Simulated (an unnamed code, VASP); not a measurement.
# SiTe2 in two plane-wave programs, part 2 of 2

Aim: how closely do two programs agree when they are given the same cell, functional and k mesh? The cell is taken from a series of runs on this material, whose earlier steps may have relaxed, scaled, displaced or heated it; both programs get it as it stands.

VASP 6.6.1 and the unnamed code.

So far: Set-up; VASP: zone-centre phonons, PBE.

## Step 3: unnamed code: zone-centre phonons, PBE

Level of this step: the unnamed code beside VASP: Kohn-Sham DFT, plane waves, PBE (unnamed code).

The unnamed code runs on its PAW soft_1 files.

The same cell, functional, mesh and smearing now go to the unnamed code, which takes its cutoff from its data sets.

Input file input.yaml:

```yaml
crystal:
  lattice:
    - [3.5064804152, 0.0, 0.0]
    - [-1.7532402076, 3.0986746096, 0.0]
    - [0.0, 0.0, 31.0]
  atoms:
    - { symbol: Si, position: [0.3367535091, 0.6735070181, 0.3225806452] }
    - { symbol: Te, position: [0.6649565788, 0.3299131575, 0.3844441938] }
    - { symbol: Te, position: [0.6649565788, 0.3299131575, 0.2607170966] }
  periodic: [true, true, false]
kpoints:
  mp_grid: { grid: [15, 15, 1] }
hamiltonian:
  xc: pbe
  pseudopotentials: { kind: paw, paw: { folder: soft_1 } }
scf:
  occupations: { method: methfessel_paxton, width: 0.2 }
output:
  eigenvalues: true
phonons:
  method: dfpt
```

Started as:

```
dft run input.yaml --threads 4 --pin off --max-ram 16384MiB --backend cpu --events-out ev --progress --plain --runs-dir out
```

Numbers of over 12 decimals in the logs are rounded to 6 here.

The program printed:

```text
Warning: crystal.symmetry: narrowed to the stabiliser of the run's FFT grids — unitary ops 4 → 2. A phonons.method: dfpt run fills in the rows of the dynamical matrix that it does not solve by its symmetry operations, which is exact only for operations that map its FFT grids onto themselves: filled in by any other, the frequencies could depend on the order in which like atoms are typed, or, by more than the grids' own error, on where the crystal sits among the grids' points. Excluded: 2 operations. The run can therefore solve more perturbations, solve them on more k-points, or both, and cost more. [rest of the remark cut]
Engine: dft, aarch64-unknown-linux-gnu
Pseudopotentials: kind: paw
Pseudopotential: Si, paw, valence charge 4, recommended cutoff 420 eV (normal), soft_1/Si.paw
Pseudopotential: Te, paw, valence charge 16, recommended cutoff 420 eV (normal), soft_1/Te.paw
Functional definition: PBE
  parameter kappa = 0.804
  parameter beta = 0.066725
  exchange = pbe_x(kappa = kappa, mu = beta*pi^2/3)
  correlation = pbe_c(beta = beta)
Crystal: 3 atoms, lattice volume = 336.829 Å³
Basis set: ecut = 420 eV, 6517 PW (Γ), exchange–correlation on 48×48×432 points (8 copies of the dense FFT grid, shifted against one another)
Bands: 22, of which v1, the nominal top of the filled ones, is band 18 counted from 1 (17 counted from 0)
Symmetry: 4 space group operations
k-points: 64 of 225 (irreducible under 2 space group operations, time reversal used)
Non-local potential: Si, projectors of the file, l = 0: 2, l = 1: 2, l = 2: 1
Non-local potential: Te, projectors of the file, l = 0: 2, l = 1: 2, l = 2: 2, l = 3: 1
PAW form: soft (Blöchl's): semilocal exchange-correlation on the pseudo side does not see the compensation charge
PAW one-centre angular grid: Si, 110 points (default); XC on 64 Gauss nodes
PAW one-centre angular grid: Te, 590 points (default); XC on 64 Gauss nodes
Initial density: superposition of atomic densities (neutral atoms: chi_scale 0, normalization atom)
Initial wavefunctions: pseudopotential atomic-orbital guess
Functional: x = pbe(κ = 0.804, μ = 0.219515), c = pbe(β = 0.066725)
iter 1 solved again at ethr=1.80e-3 eV; its pass at ethr=3.10e-3 eV (dr2=6.48e-1 eV) is discarded
SCF iter   1: F=—  HF=-14595.137177 eV  |F-HF|=—  |Δ(HF+E_count)|=         —  Δρ=8.49e-3  dr2=6.78e-1  ethr=1.80e-3  ⟨swp⟩=1.4  Hψ=13182  notcnv=0
preconditioner: auto → LDOS  [metal: Δε(μ)=0.038 eV  Ē_g=8.020 eV  σ=0.200 eV  W_gap=0.16  n_scr=18 (ndim 8)  ℏωp=8.1 eV  f_vac=0.731  D(μ)=1.50/eV (n_scr^D=8)  β→1.0]
SCF iter   2: F=—  HF=-14595.071838 eV  |F-HF|=—  |Δ(HF+E_count)|=   6.53e-2  S|Δr|=    0.00e0  Δρ=3.75e-3  dr2=2.66e-1  ethr=1.80e-3  ⟨swp⟩=4.7  Hψ=3472  notcnv=0  defer=4
SCF iter   3: F=—  HF=-14595.032874 eV  |F-HF|=—  |Δ(HF+E_count)|=   3.90e-2  S|Δr|=    0.00e0  Δρ=1.29e-3  dr2=1.58e-2  ethr=7.39e-4  ⟨swp⟩=3.5  Hψ=3346  notcnv=0  defer=11
SCF iter   4: F=—  HF=-14595.030128 eV  |F-HF|=—  |Δ(HF+E_count)|=   2.75e-3  S|Δr|=    0.00e0  Δρ=2.02e-4  dr2=2.17e-4  ethr=4.40e-5  ⟨swp⟩=3.8  Hψ=2936  notcnv=0  defer=10
SCF iter   5: F=—  HF=-14595.030200 eV  |F-HF|=—  |Δ(HF+E_count)|=   7.17e-5  S|Δr|=    0.00e0  Δρ=3.52e-5  dr2=3.18e-6  ethr=6.03e-7  ⟨swp⟩=3.8  Hψ=3128  notcnv=0  defer=10
SCF iter   6: F=—  HF=-14595.030250 eV  |F-HF|=—  |Δ(HF+E_count)|=   4.97e-5  S|Δr|=    0.00e0  Δρ=6.51e-6  dr2=1.86e-7  ethr=8.83e-9  ⟨swp⟩=3.3  Hψ=3219  notcnv=0  defer=8
SCF iter   7: F=—  HF=-14595.030250 eV  |F-HF|=—  |Δ(HF+E_count)|=   1.49e-7  S|Δr|=    0.00e0  Δρ=1.26e-6  dr2=5.12e-9  ethr=5.16e-10  ⟨swp⟩=3.2  Hψ=3060  notcnv=0  defer=8
SCF iter   8: F=—  HF=-14595.030250 eV  |F-HF|=—  |Δ(HF+E_count)|=   2.61e-8  S|Δr|=    0.00e0  Δρ=3.63e-7  dr2=4.55e-10  ethr=1.42e-11  ⟨swp⟩=3.9  Hψ=3433  notcnv=0  defer=8
SCF iter   9: F=—  HF=-14595.030250 eV  |F-HF|=—  |Δ(HF+E_count)|=   2.32e-9  S|Δr|=    0.00e0  Δρ=8.50e-8  dr2=2.08e-11  ethr=1.26e-12  ⟨swp⟩=3.0  Hψ=2981  notcnv=0  defer=8
SCF iter  10: F=-14595.030250 eV  HF=-14595.030250 eV  |F-HF|=1.60e-10  |Δ(HF+E_count)|=  9.57e-10  S|Δr|=    0.00e0  Δρ=1.96e-8  dr2=8.73e-13  ethr=1.00e-12  ⟨swp⟩=16.5  Hψ=11926  notcnv=0
SCF 1 converged in 10 iterations: F = -14595.030250 eV  dr2 = 8.73e-13
  greatest PAW one-centre occupation: 0.998 electrons in one spin orbital (limit 2), on the Te atom at site 2 (counted from 0), in its partial waves of l = 2
DFPT response loops at Γ: preconditioner auto → none (partly filled bands, converged f_vac=0.735); β = 0.50; Broyden in place of MSR1
SCF converged after 10 iterations
Stability not checked: this state was not tested for a lower state beside it, because cold or Methfessel-Paxton smearing, or corrected tetrahedra, fill the levels in a way that the test cannot read (fill_not_monotonic; see scf.lower_state_search)
Free energy (F): -14595.030250 eV
Harris-Foulkes:  -14595.030250 eV  (|F-HF|=1.60e-10)
Internal energy: -14595.029169 eV  (E = F + TS)
E sigma→0 (E₀):  -14595.029980 eV
Entropy (-TS):   -0.001081 eV (-0.360 meV/atom)
Fermi energy:    -4.736151 eV
Step filling:    the computed levels leave a gap of 0.0179 eV = 0.1 smearing widths at the electron count; against every level under it full and every level over it empty, smearing changes F+E_penalty+E_count by -2.563 meV and its σ→0 estimate by -2.292 meV
--- Per-component energies (eV) ---
  E_band       = -990.115403
  E_kinetic    = 383.303523
  E_local      = -63569.314763  (includes V_loc(G=0)·N_el)
  E_nonlocal   = 152.485313
  E_hartree    = 31541.693957
  E_xc         = -301.229008
  E_vxc        = -251.226054  (∫ρ·V_xc dr)
  E_paw        = -9850.928769  (= ΣΔE_a)
  E_vpaw       = -788.751527  (= ΣTr[D̂ρ^β])
  E_aug_tail   = 0.000222  (compensation charges beyond the density's cutoff)
  E_ewald      = 27048.960356
  E_smearing   = -0.001081  (= −TS)
  E_closure    = -0.000000  (closes the sum)
  Σ components = -14595.030250   (vs F -14595.030250, Δ=0.00e0)
--- Band table (eV; the first three rows and the last of 64) ---
  k-point 0: bands = [... 14 lower, -4.2263, -3.9321, -3.5974, -3.0562, -2.8370, -1.1312 (-1.1312°), -1.0613, -0.8049]
  k-point 1: bands = [... 14 lower, -4.9994, -4.1044, -3.6015, -3.2773, -2.9493, -1.3124 (-1.3124°), -0.9068, -0.6747]
  k-point 2: bands = [... 14 lower, -6.2352, -4.7399, -4.5028, -3.2388, -3.1105, -1.7729, -0.5998, -0.4368]
  k-point 63: bands = [... 14 lower, -8.8047, -8.2661, -6.6421, -5.7938, -4.7578, -2.6434, -0.7714, -0.6234]
  ° read free of the cell's end (the report's vacuum.weakly_bound_levels)
--- Phonons (Γ-DFPT): 9 representative perturbations + reference, on 64 of 225 k-points (Σ response iterations 33) ---
  ASR residual: 2.452e-5 → 0.000e0 eV/Å²; symmetrization residual: 1.022e-5 eV/Å²
  The last average, over the group as it would stand without the narrowing to the FFT grids, took up to 4.579e-6 eV/Å² of the zone centre's force constants
  ASR residual per site (eV/Å²): 2.22e-5 2.45e-5 2.33e-5
  Γ frequencies (cm⁻¹): 0.00 0.00 0.00 57.39 58.40 111.05 146.74 160.44 167.80
  non-analytic LO–TO correction: not included (Born effective charges unavailable; polar crystals: no LO–TO splitting at Γ)
```

Run time: 1.7 min. Hardware: 4 threads of Arm Neoverse V2, shared host; peak memory 1.7 GiB.

Reading the cycles: dr2 is the Hartree energy of the density residual (eV), the measure of convergence; HF is the Harris–Foulkes estimate of the energy, which meets the free energy F at convergence.

## Step 4: Side by side

Known differences besides the potentials themselves: the unnamed code cuts the interaction across the vacuum, VASP repeats the sheet with a dipole correction (LDIPOL); the data sets hold 36 valence electrons in the unnamed code (on its PAW soft_1 files) and 16 in VASP; the cutoff is 420 eV in the unnamed code and 500 eV in VASP. Total energies have different zeros and are not compared.

The two programs side by side:

| quantity | unnamed code | VASP | difference |
| --- | --- | --- | --- |
| frequency 1 of the sorted lists (cm⁻¹) | 0.0 | -162.2 | +162.2 |

That frequency is where the two lists differ most. Here are all the zone-centre modes by rising frequency (cm⁻¹; imaginary ones negative). Three are rigid translations and should lie at zero:

```
program                                                      modes
 unnamed     0.0, 0.0, 0.0, 57.4, 58.4, 111.0, 146.7, 160.4, 167.8
   VASP  -162.2, -0.1, 0.0, 57.6, 58.7, 111.3, 148.0, 161.3, 166.7
```

Not compared: the zone-centre modes one by one (VASP has an acoustic mode far from zero). Where the cell holds vacuum, a pressure given here is an average over it and none of the material.

## Step 5: Summary of results

| Quantity | Value |
| --- | --- |
| difference in frequency 1 of the sorted lists (zone-centre phonons, PBE) | 162 cm⁻¹ |

What this shows: The difference in frequency 1 of the sorted lists is 162 cm⁻¹ (zone-centre phonons, PBE). The data sets hold unlike numbers of valence electrons (36 in the unnamed code and 16 in VASP), so part of the differences may come from the potentials. What causes the difference of the zone-centre phonons, PBE pair stays open here. How closely two codes agree says nothing of how well the functional describes the real material.

## Correction: the dipole correction in a response run

The run discussed here is from an earlier part, so its input isn't shown above.

The input of VASP's phonon run of SiTe2 at PBE combines linear response (IBRION = 8) with the dipole correction (LDIPOL). VASP doesn't warn of that, but in this version the combination can spoil the modes that move atoms along the normal. The modes show it: a free slab can be moved in any direction at no cost, so three of them must be zero, yet only two lie within 10 cm⁻¹ of zero.

The rerun leaves the dipole correction out. Changes to INCAR:

```diff
-LDIPOL = .TRUE.
-IDIPOL = 3
-DIPOL = 0.5 0.5 0.323
-LVHAR = .TRUE.
-KPAR = 2
+KPAR = 8
```

KPAR shares the k points among the ranks. Before and after:

| run | LDIPOL |
| --- | --- |
| first run | on |
| rerun | off |
| finite displacements | on |

The modes in cm⁻¹, with imaginary ones negative and each column sorted, so that a row need not be the same vibration throughout:

| no. | first run | rerun | finite displacements | unnamed code, unchanged |
| --- | --- | --- | --- | --- |
| 1 | -162.2 | -0.1 | 0.0 | 0.0 |
| 2 | -0.1 | 0.0 | 0.0 | 0.0 |
| 3 | 0.0 | 0.0 | 0.0 | 0.0 |
| 4 | 57.6 | 57.6 | 57.6 | 57.4 |
| 5 | 58.7 | 58.7 | 58.6 | 58.4 |
| 6 | 111.3 | 111.4 | 111.5 | 111.0 |
| 7 | 148.0 | 148.0 | 148.1 | 146.7 |
| 8 | 161.3 | 161.3 | 161.3 | 160.4 |
| 9 | 166.7 | 169.4 | 169.8 | 167.8 |

Finite displacements (IBRION = 6) are an independent check, and do work with the dipole correction. Row by row, the rerun and that check differ by at most 0.5 cm⁻¹. The first run was on 2 MPI ranks of Intel Xeon 6975P-C (Granite Rapids), shared host. The new runs used another build of VASP 6.6.1, on 8 MPI ranks of AMD EPYC (Zen 4) in a virtual machine, shared host.

Row by row, the first run and the rerun differ most at no. 1 (-162.2 against -0.1 cm⁻¹). Row by row, the rerun and the unnamed code differ by at most 1.6 cm⁻¹. The new values replace the first ones. The other numbers above are still those of the first settings.

[Lines on the potential files, build, host, timing and source positions are cut from VASP's logs without a mark.]

[Logs are printed without paths, hosts, clocks, repeated set-up lines and the standing remarks that a program may print on its own settings, such as how far it seeks lower states.]

[Hosts, paths, dates, database ids (printed as entryN), source tags and the programs' standing remarks are cut or masked in the printed files.]

[VASP runs that did not converge can be left out without a line of their own.]
